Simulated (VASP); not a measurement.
# Te in VASP: a series of runs

Te is run at these levels: PBE; tasks: single point, relaxation of cell and atoms.

All numbers are computed with VASP 6.6.1; they aren't measurements. Logs are shortened: lines on timing, memory, paths and dates and some standing lists are left out, and cuts for length are marked.

**1. The cell of the first run**

The typed cell holds 4 atoms: a = 3.214 Å, b = 6.348 Å, c = 6.428 Å, α = 90.00°, β = 90.06°, γ = 90.00°.

This isn't the form of Te at room conditions, which is trigonal, of chains.

**2. Single point, PBE**

Contents of INCAR:

```
SYSTEM = Te
PREC     = Accurate       ! precision mode
ENCUT    = 520            ! plane-wave cutoff, eV
EDIFF    = 1E-7           ! SCF threshold, eV
ISMEAR   = 0              ! smearing method
SIGMA    = 0.2            ! smearing width, eV
LREAL    = .FALSE.        ! projectors in reciprocal space
LASPH    = .TRUE.         ! aspherical terms in the spheres
NELM     = 80             ! most SCF steps
ALGO     = Normal         ! electronic algorithm
ISIF     = 2              ! what is computed and relaxed
LWAVE    = .FALSE.        ! write WAVECAR
LCHARG   = .FALSE.        ! write CHGCAR
GGA      = PE             ! functional
NBANDS   = 20             ! bands
```

Contents of KPOINTS:

```
Automatic mesh
0
G
  6 4 4
  0 0 0
```

Contents of POSCAR:

```
Te
1.0
   -2.2714360042      2.2737622981      0.0000000000
    0.0000000000      0.0000000000     -6.3479404500
   -4.5428720083     -4.5475245962      0.0000000000
Te
4
Direct
    0.5000000000      0.7500000000      0.7500000000
    0.5000000000      0.2500000000      0.7500000000
    0.5000000000      0.7500000000      0.2500000000
    0.5000000000      0.2500000000      0.2500000000
```

Potentials or basis: VASP PAW PBE potentials, release 64 (Te).

The run is started by

```console
$ cat potpaw_PBE.64/Te/POTCAR > POTCAR
$ mpirun -np 1 vasp_std > vasp.out
```

OUTCAR:

```text
SYSTEM = Te
   PREC = Accurate
   ENCUT = 520
   EDIFF = 1E-7
   ISMEAR = 0
   LREAL = .FALSE.
   LASPH = .TRUE.
   NELM = 80
   ISIF = 2
   GGA = PE

 ion  position               nearest neighbor table
   1  0.500  0.750  0.750-   2 3.17   2 3.17   3 3.21   3 3.21
   2  0.500  0.250  0.750-   1 3.17   1 3.17   4 3.21   4 3.21
   3  0.500  0.750  0.250-   4 3.17   4 3.17   1 3.21   1 3.21
   4  0.500  0.250  0.250-   3 3.17   3 3.17   2 3.21   2 3.21

  LATTYP: Found a simple monoclinic cell.
 ALAT       =     3.2139409623
 B/A-ratio  =     1.9751266512
 C/A-ratio  =     2.0000000000
 COS(beta)  =    -0.0010236268

  Lattice vectors:

 A1 = (  -2.2714360042,   2.2737622981,   0.0000000000)
 A2 = (   0.0000000000,   0.0000000000,  -6.3479404500)
 A3 = (  -4.5428720083,  -4.5475245962,   0.0000000000)

Analysis of symmetry for initial positions (statically):
=====================================================================
 Subroutine PRICEL returns following result:

  LATTYP: Found a base centered orthorhombic cell.
 ALAT       =     4.5428720083
 B/A-ratio  =     1.0010241512
 C/A-ratio  =     0.6986704048

  Lattice vectors:

 A1 = (  -2.2714360041,  -2.2737622981,   0.0000000000)
 A2 = (  -2.2714360042,   2.2737622981,   0.0000000000)
 A3 = (   0.0000000000,   0.0000000000,  -3.1739702250)

   4 primitive cells build up your supercell.

 Routine SETGRP: Setting up the symmetry group for a
 simple monoclinic supercell.

 Subroutine GETGRP returns: Found  4 space group operations
 (whereof  4 operations were pure point group operations)
 out of a pool of  4 trial point group operations.

The static configuration has the point symmetry C_2h.

Analysis of symmetry for dynamics (positions and initial velocities):
=====================================================================
 Subroutine PRICEL returns following result:

  LATTYP: Found a base centered orthorhombic cell.
 ALAT       =     4.5428720083
 B/A-ratio  =     1.0010241512
 C/A-ratio  =     0.6986704048

  Lattice vectors:

 A1 = (  -2.2714360041,  -2.2737622981,   0.0000000000)
 A2 = (  -2.2714360042,   2.2737622981,   0.0000000000)
 A3 = (   0.0000000000,   0.0000000000,  -3.1739702250)

   4 primitive cells build up your supercell.

 Routine SETGRP: Setting up the symmetry group for a
 simple monoclinic supercell.

 Subroutine GETGRP returns: Found  4 space group operations
 (whereof  4 operations were pure point group operations)
 out of a pool of  4 trial point group operations.

The dynamic configuration has the point symmetry C_2h.

 Subroutine INISYM returns: Found  4 space group operations
 (whereof  4 operations are pure point group operations),
 and found     4 'primitive' translations

----------------------------------------------------------------------------------------

                                     Primitive cell

  volume of cell :      32.7852

  direct lattice vectors                    reciprocal lattice vectors
    -2.271436004 -2.273762298  0.000000000    -0.220125066 -0.219899855  0.000000000
    -2.271436004  2.273762298  0.000000000    -0.220125066  0.219899855  0.000000000
     0.000000000  0.000000000 -3.173970225     0.000000000  0.000000000 -0.315062817

  length of vectors
     3.213940962  3.213940962  3.173970225     0.311144646  0.311144646  0.315062817

  position of ions in fractional coordinates (direct lattice)
     0.500000000  0.500000000  0.500000000

  ion indices of the primitive-cell ions
   primitive index   ion index
                 1           1

----------------------------------------------------------------------------------------

 KPOINTS: Automatic mesh

Automatic generation of k-mesh.
 Grid dimensions read from file:
 generate k-points for:    6    4    4

 Generating k-lattice:

  Cartesian coordinates                     Fractional coordinates (reciprocal lattice)
    -0.036687511  0.036649976  0.000000000     0.166666667  0.000000000  0.000000000
     0.000000000  0.000000000 -0.039382852     0.000000000  0.250000000  0.000000000
[... 60 lines left out ...]
      3      -5.3317      2.00000
      4      -4.0835      2.00000
      5       0.6722      2.00000
      6       1.2888      2.00000
[... 12 lines left out ...]
     19      12.8013      0.00000
     20      13.7905      0.00000

 k-point     6 :       0.1667    0.2500    0.0000
  band No.  band energies     occupation
      1      -6.6830      2.00000
      2      -5.4571      2.00000
      3      -5.0166      2.00000
      4      -3.7630      2.00000
      5       0.9708      2.00000
      6       1.5873      2.00000
[... 12 lines left out ...]
     19      12.9962      0.00000
     20      13.4108      0.00000

 k-point     7 :       0.3333    0.2500    0.0000
  band No.  band energies     occupation
      1      -5.8883      2.00000
      2      -4.6526      2.00000
      3      -4.2079      2.00000
      4      -2.9322      2.00000
      5       1.7059      2.00000
      6       2.0367      2.00000
[... 12 lines left out ...]
     19      10.5822      0.00000
     20      11.6470      0.00000
[... 277 lines left out ...]
 k-point    20 :       0.1667    0.2500    0.2500
  band No.  band energies     occupation
      1      -6.5049      2.00000
      2      -5.3645      2.00000
      3      -5.2777      2.00000
      4      -4.1203      2.00000
      5       1.7571      2.00000
      6       1.7775      2.00000
[... 12 lines left out ...]
     19      13.5329      0.00000
     20      14.9140      0.00000

 k-point    21 :       0.3333    0.2500    0.2500
  band No.  band energies     occupation
      1      -5.7094      2.00000
      2      -4.5609      2.00000
      3      -4.4715      2.00000
      4      -3.2987      2.00000
      5       2.2064      2.00000
      6       2.4874      2.00000
[... 12 lines left out ...]
     19      11.1727      0.00000
     20      12.1962      0.00000

 k-point    22 :       0.5000    0.2500    0.2500
  band No.  band energies     occupation
      1      -5.1513      2.00000
      2      -3.9906      2.00000
      3      -3.9002      2.00000
      4      -2.7061      2.00000
      5       0.8386      2.00000
      6       1.8883      2.00000
[... 12 lines left out ...]
     19      10.6895      0.00000
     20      11.2985      0.00000

 k-point    23 :      -0.3333    0.2500    0.2500
  band No.  band energies     occupation
      1      -5.7104      2.00000
      2      -4.5592      2.00000
      3      -4.4725      2.00000
      4      -3.2970      2.00000
      5       2.2091      2.00000
      6       2.4865      2.00000
[... 12 lines left out ...]
     19      11.1711      0.00000
     20      12.1925      0.00000

 k-point    24 :      -0.1667    0.2500    0.2500
  band No.  band energies     occupation
      1      -6.5055      2.00000
      2      -5.3633      2.00000
      3      -5.2783      2.00000
      4      -4.1192      2.00000
      5       1.7564      2.00000
      6       1.7747      2.00000
[... 12 lines left out ...]
     19      13.5470      0.00000
     20      14.9148      0.00000

 [... further k-points ...]
[... 5 lines left out ...]
  --------------------------------------------------------------------------------------
  -------------------------------------------------------------------------------------
  Total        0.8007895      0.7946306     -1.3630835     -1.7055523      0.0000000      0.0000000
  in kB        9.7834171      9.7081721    -16.6530832    -20.8370978      0.0000000      0.0000000
  external PRESSURE =       0.9461687 kB  Pullay stress =       0.0000000 kB

 VOLUME and BASIS-vectors are now :
 -----------------------------------------------------------------------------
  energy-cutoff  :      520.00
  volume of cell :      131.14
      direct lattice vectors                 reciprocal lattice vectors
    -2.271436004  2.273762298  0.000000000    -0.220125066  0.219899855  0.000000000
     0.000000000  0.000000000 -6.347940450     0.000000000  0.000000000 -0.157531408
    -4.542872008 -4.547524596  0.000000000    -0.110062533 -0.109949928  0.000000000

 POSITION                                       TOTAL-FORCE (eV/Angst)
 -----------------------------------------------------------------------------------
     -4.54287     -2.27376     -4.76096        -0.000000      0.000000      0.000000
     -4.54287     -2.27376     -1.58699        -0.000000      0.000000     -0.000000
     -2.27144      0.00000     -4.76096         0.000000     -0.000000      0.000000
     -2.27144      0.00000     -1.58699         0.000000      0.000000      0.000000
 -----------------------------------------------------------------------------------
    total drift:                                0.000000      0.000000      0.000000

  FREE ENERGIE OF THE ION-ELECTRON SYSTEM (eV)
  ---------------------------------------------------
  free  energy   TOTEN  =       -12.2871081620 eV

  energy  without entropy=      -12.2253018801  energy(sigma->0) =      -12.25620502
```

Wall time 30 s (1 thread of Intel Xeon 6975P-C (Granite Rapids), shared host); peak memory 0.26 GiB.

What came out:

```
Free energy            : -12.2871 eV
Pressure               : 0.1 GPa
Band gap on the k mesh : zero (bands 12 and 13 overlap by 3.45 eV)
```

Levels at points of the mesh, in eV from the Fermi level:
| k point | band 8 | band 9 | band 10 | band 11 | band 12 | band 13 | band 14 | band 15 | band 16 | band 17 |
| --- | --- | --- | --- | --- | --- | --- | --- | --- | --- | --- |
| (0.00, 0.00, 0.00) | -4.28 | 1.08 | 1.09 | 1.38 | 2.20 | 2.40 | 2.50 | 2.51 | 2.69 | 3.77 |
| (0.50, 0.00, 0.00) | -4.38 | -4.29 | -3.08 | -2.90 | -2.89 | 2.18 | 2.19 | 2.41 | 2.69 | 3.77 |
| (0.00, 0.50, 0.00) | -3.03 | -1.50 | -1.50 | 1.70 | 1.70 | 1.71 | 1.71 | 3.00 | 3.00 | 4.87 |
| (0.50, 0.50, 0.00) | -3.75 | -3.74 | -3.74 | -1.50 | -1.50 | -0.06 | -0.06 | 2.98 | 2.98 | 3.01 |
| (0.00, 0.00, 0.50) | -3.12 | -1.48 | -1.48 | 1.66 | 1.66 | 1.96 | 1.96 | 3.07 | 3.07 | 4.75 |
| (0.50, 0.00, 0.50) | -3.87 | -3.69 | -3.69 | -1.59 | -1.59 | -0.03 | -0.03 | 2.96 | 2.96 | 3.26 |
| (0.00, 0.50, 0.50) | -2.49 | -2.35 | -2.35 | -2.35 | -2.35 | 2.28 | 2.28 | 2.28 | 2.28 | 7.08 |
| (0.50, 0.50, 0.50) | -4.61 | -1.09 | -1.09 | -1.09 | -1.09 | -0.73 | -0.73 | -0.73 | -0.73 | 5.13 |

Caveat: spin-orbit coupling is left out, which moves the levels of the heavy elements.

**3. Single point, PBE**

This run uses another cell than the first one: it holds 1 atom, not 4.

Contents of INCAR:

```
PREC     = Accurate       # precision mode
ENCUT    = 520            # plane-wave cutoff, eV
EDIFF    = 1E-6           # SCF threshold, eV
ISMEAR   = 0              # smearing method
SIGMA    = 0.1            # smearing width, eV
LREAL    = False          # projectors in reciprocal space
LASPH    = True           # aspherical terms in the spheres
NELM     = 60             # most SCF steps
ALGO     = Normal         # electronic algorithm
ISIF     = 2              # what is computed and relaxed
LWAVE    = False          # write WAVECAR
LCHARG   = True           # write CHGCAR
GGA      = PE             # functional
LELF     = True           # ELF
LVHAR    = True         
NBANDS   = 9              # bands
```

Contents of KPOINTS:

```
regular mesh
0
Gamma
  16 16 18
```

Contents of POSCAR:

```
Te
1.0
    2.2714360042     -2.2737622981      0.0000000000
    2.2714360042      2.2737622981      0.0000000000
    0.0000000000      0.0000000000      3.1739702250
Te
1
Direct
    0.5000000000      0.5000000000      0.5000000000
```

Potentials or basis: VASP PAW PBE potentials, release 64 (Te).

The run is started by

```console
$ cat potpaw_PBE.64/Te/POTCAR > POTCAR
$ mpirun -np 1 vasp_std > vasp.out
```

Run time: 29 s. Hardware: 1 thread of Intel Xeon 6975P-C (Granite Rapids), shared host; peak memory 0.31 GiB.

It converged, with:

| Item | Value |
| --- | --- |
| Free energy | -3.1013 eV |
| Pressure | 0.0 GPa |
| Band gap on the k mesh | zero (bands 3 and 4 overlap by 5.41 eV) |

Levels at points of the mesh, in eV from the Fermi level:
```csv
k point,band 1,band 2,band 3,band 4,band 5,band 6
"(0.00, 0.00, 0.00)",-13.57,1.10,1.11,1.39,6.01,6.07
"(0.50, 0.00, 0.00)",-11.91,-5.89,2.42,2.71,7.81,9.43
"(0.50, 0.50, 0.00)",-10.21,-4.37,-4.36,2.21,3.97,10.88
"(0.00, 0.00, 0.50)",-11.77,-5.96,2.53,2.53,7.86,9.40
"(0.50, 0.00, 0.50)",-10.07,-4.45,-4.26,2.21,3.79,10.80
"(0.50, 0.50, 0.50)",-8.28,-3.07,-2.87,-2.86,4.44,4.45
```

Caveat: spin-orbit coupling is left out, which moves the levels of the heavy elements.

**4. Single point, PBE**

This run uses another cell than the first one: it holds 1 atom, not 4.

Contents of INCAR:

```
SYSTEM = Te
  PREC = Accurate
  ENCUT = 520
  EDIFF = 1E-6
  ISMEAR = 0
  SIGMA = 0.1
  LREAL = .FALSE.
  LASPH = .TRUE.
  NELM = 80
  ALGO = Normal
  ISIF = 2
  LWAVE = .FALSE.
  LCHARG = .TRUE.
  GGA = PE
  LELF = .TRUE.
  LVHAR = .TRUE.
  NBANDS = 9
```

Contents of KPOINTS:

```
regular mesh
0
G
  18 18 16
  0 0 0
```

Contents of POSCAR:

```
Te
1.0
    3.1861328684      0.0000000000      0.0000000000
    0.0000000000      3.1898444707      0.0000000000
    0.0000000000      0.0000000000      3.2256634854
Te
1
Direct
    0.5000000000      0.5000000000      0.5000000000
```

The run is started by

```console
$ cat potpaw_PBE.64/Te/POTCAR > POTCAR
$ mpirun -np 1 vasp_std > vasp.out
```

Wall time 36 s (1 thread of Intel Xeon 6975P-C (Granite Rapids), shared host); peak memory 0.35 GiB.

It converged, with:

```yaml
Free_energy: -3.0997 eV
Pressure: 0.0 GPa
Band_gap_on_the_k_mesh: zero (bands 3 and 4 overlap by 5.40 eV)
```

Levels at points of the mesh, in eV from the Fermi level:
| k point | band 1 | band 2 | band 3 | band 4 | band 5 | band 6 | band 7 |
| --- | --- | --- | --- | --- | --- | --- | --- |
| (0.00, 0.00, 0.00) | -13.59 | 1.00 | 1.25 | 1.27 | 5.95 | 6.09 | 6.51 |
| (0.50, 0.00, 0.00) | -11.84 | -5.97 | 2.39 | 2.64 | 7.81 | 9.39 | 9.64 |
| (0.00, 0.50, 0.00) | -11.85 | -5.96 | 2.38 | 2.65 | 7.81 | 9.39 | 9.66 |
| (0.50, 0.50, 0.00) | -10.05 | -4.39 | -4.37 | 2.18 | 3.72 | 10.75 | 12.21 |
| (0.00, 0.00, 0.50) | -11.97 | -5.90 | 2.54 | 2.56 | 7.79 | 9.40 | 9.81 |
| (0.50, 0.00, 0.50) | -10.18 | -4.48 | -4.29 | 2.18 | 3.87 | 10.82 | 12.37 |
| (0.00, 0.50, 0.50) | -10.19 | -4.47 | -4.30 | 2.18 | 3.89 | 10.83 | 12.40 |
| (0.50, 0.50, 0.50) | -8.31 | -3.04 | -3.02 | -2.84 | 4.38 | 4.49 | 4.50 |

Caveat: spin-orbit coupling is left out, which moves the levels of the heavy elements.

**5. Relaxation of cell and atoms, PBE**

This run uses another cell than the first one, of 32.70 Å³/atom.

Contents of INCAR:

```
ALGO     = Normal         # electronic algorithm
EDIFF    = 1E-6           # SCF threshold, eV
EDIFFG   = -0.025         # ionic threshold
ENCUT    = 600            # plane-wave cutoff, eV
GGA      = PE             # functional
IBRION   = 2              # ionic algorithm
ISIF     = 3              # what is computed and relaxed
ISMEAR   = 0              # smearing method
LASPH    = T              # aspherical terms in the spheres
LCHARG   = F              # write CHGCAR
LREAL    = F              # projectors in reciprocal space
LWAVE    = F              # write WAVECAR
NELM     = 60             # most SCF steps
NSW      = 80             # ionic steps
PREC     = Accurate       # precision mode
SIGMA    = 0.2            # smearing width, eV
```

Contents of KPOINTS:

```
k-points
0
Gamma
  6 4 4
```

Contents of POSCAR:

```
Te
1.0
   -2.2932151828      2.2572934841      0.0230553290
    0.0891772837      0.0247196629     -6.3226869279
   -4.5834817257     -4.5116413450      0.0815279011
Te
4
Direct
    0.4814159195      0.7508530159      0.7441083557
    0.5168757072      0.2480117992      0.7547502924
    0.4896111984      0.7562022090      0.2561228179
    0.5120971749      0.2449329759      0.2450185339
```

The run is started by

```console
$ cat potpaw_PBE.64/Te/POTCAR > POTCAR
$ mpirun -np 1 vasp_std > vasp.out
```

Run time: 7.5 min. Hardware: 1 thread of Intel Xeon 6975P-C (Granite Rapids), shared host; peak memory 0.34 GiB.

The run converged. Its results:

| Item | Value |
| --- | --- |
| Free energy | -12.3874 eV |
| Relaxed volume | 33.24 Å³/atom |
| Relaxed cell | a = 3.367 Å, b = 6.180 Å, c = 6.390 Å, α = 89.64°, β = 89.73°, γ = 90.02° |
| Space group after relaxing (to 0.1 Å) | Pmmm (No. 47) |
| Energy gained by relaxing | 29.1 meV/atom |
| Ionic steps | 16 |
| Pressure after relaxing | -0.1 GPa |
| Largest force after relaxing | 0.021 eV/Å |

Forces in eV/Å, atoms in the order of the input:
```
Te  -0.011 -0.001 -0.007
Te   0.012  0.004  0.006
Te  -0.004  0.018  0.004
Te   0.004 -0.020 -0.003
```

Step by step:
```tsv
step	energy change (eV)	largest force (eV/Å)	pressure (GPa)	volume (Å³)
1	0.0000	0.2372	0.31	130.80
2	-0.0804	0.2484	0.09	131.94
3	-0.1000	0.2252	0.16	132.68
4	-0.1074	0.1318	-0.19	133.52
5	-0.1094	0.0675	-0.48	134.29
6	-0.1128	0.0551	0.04	132.95
7	-0.1128	0.0545	0.00	133.01
8	-0.1133	0.0492	0.01	132.94
9	-0.1142	0.0369	0.03	132.74
10	-0.1147	0.0343	0.03	132.74
11	-0.1155	0.0297	0.04	132.75
12	-0.1144	0.0423	0.08	132.76
13	-0.1156	0.0296	0.05	132.76
14	-0.1159	0.0261	-0.02	132.92
15	-0.1160	0.0247	-0.11	133.11
16	-0.1162	0.0210	-0.07	132.97
```

Final structure:
```
Te
1.0
    -2.38565    2.37658   -0.00109
    -0.00979   -0.01628   -6.17966
    -4.53079   -4.50583   -0.02069
Te
4
Direct
  0.49708 0.74981 0.74983
  0.50247 0.25010 0.75023
  0.49634 0.75011 0.25024
  0.50411 0.24999 0.24970
```

Levels at points of the mesh, in eV from the Fermi level:
```tsv
k point	band 8	band 9	band 10	band 11	band 12	band 13	band 14	band 15	band 16
(0.00, 0.00, 0.00)	-4.02	0.21	1.29	1.58	1.87	2.12	2.32	2.95	3.19
(0.50, 0.00, 0.00)	-3.97	-3.68	-3.48	-2.96	-2.19	2.26	2.28	2.31	3.11
(0.00, 0.50, 0.00)	-2.72	-1.15	-1.15	0.92	0.92	2.00	2.00	2.28	2.28
(0.50, 0.50, 0.00)	-3.96	-3.23	-3.23	-1.56	-1.55	-0.06	-0.06	2.97	2.98
(0.00, 0.00, 0.50)	-3.00	-1.12	-1.12	0.81	0.81	2.45	2.46	2.72	2.72
(0.50, 0.00, 0.50)	-4.27	-3.05	-3.05	-1.83	-1.82	-0.03	-0.02	3.09	3.10
(0.00, 0.50, 0.50)	-2.27	-2.03	-2.02	-1.99	-1.98	1.50	1.51	1.52	1.52
(0.50, 0.50, 0.50)	-4.16	-1.26	-1.24	-1.22	-1.20	-0.79	-0.79	-0.75	-0.75
```

Caveat: the highest band isn't always empty, so the run may have too few bands; spin-orbit coupling is left out, which moves the levels of the heavy elements.

**6. Summary**

```tsv
task	cell	k mesh	cutoff (eV)	smearing	gap on the mesh (eV)	pressure (GPa)
single point	a = 3.214, b = 6.348, c = 6.428 Å, angles 90.0, 90.1, 90.0°, 4 atoms, atomic positions A	6 × 4 × 4	520	gaussian 0.2 eV	none	0.1
single point	a = 3.214, b = 3.214, c = 3.174 Å, angles 90.0, 90.0, 90.1°, 1 atom, atomic positions B	16 × 16 × 18	520	gaussian 0.1 eV	none	0.0
single point	a = 3.186, b = 3.190, c = 3.226 Å, 1 atom, atomic positions B	18 × 18 × 16	520	gaussian 0.1 eV	none	0.0
relaxation of cell and atoms	relaxed from a = 3.218, b = 6.323, c = 6.432 Å, angles 91.5, 89.1, 90.8°, 4 atoms, atomic positions C	6 × 4 × 4	600	gaussian 0.2 eV	-	-0.1
```

Alike in all rows: level PBE; potentials or basis VASP PAW PBE potentials, release 64 (Te); no spin polarisation.

Caveats: spin-orbit coupling is left out, which moves the levels of the heavy elements; the highest band isn't always empty, so the run may have too few bands (at least some runs).

Total energies depend on the potentials used, so only differences within one code and one set of settings carry meaning.

A closer look at the VASP input:

The output of one of the VASP runs behind these results (Te, PBE, 6×4×4 mesh) holds a warning:

```
Your highest band is occupied at some k-points! Unless you are
performing a calculation for an insulator or semiconductor, without
unoccupied bands, you have included TOO FEW BANDS!! Please increase
the parameter NBANDS in file INCAR to ensure that the highest band
is unoccupied at all k-points. It is always recommended to include
a few unoccupied bands to accelerate the convergence of
molecular-dynamics runs (even for insulators or semiconductors),
since the presence of unoccupied bands improves wavefunction
prediction and helps to suppress 'band-crossings'.
```

With 16 bands the highest one wasn't always empty. A run without an empty band can't tell whether further states should be occupied, and if they should, its results are off.

So the calculation was run again with this line in the INCAR, and nothing else changed:

```
NBANDS = 23
```

The warning no longer appears.

|  | first run | second run |
| --- | --- | --- |
| energy per atom, σ → 0 (eV) | -3.0918 | -3.0917 |
| relaxed volume per atom (Å³) | 33.24 | 33.24 |
| relaxed length of the first cell vector (Å) | 3.367 | 3.369 |
| relaxed length of the second cell vector (Å) | 6.180 | 6.179 |
| relaxed length of the third cell vector (Å) | 6.390 | 6.387 |

Here the values hardly move, which could only be known by checking.

Both runs used VASP 6.6.1, the later one in a build with local bug fixes. The second took 12 min on one core of an Intel Xeon 6975P-C, on a shared host.
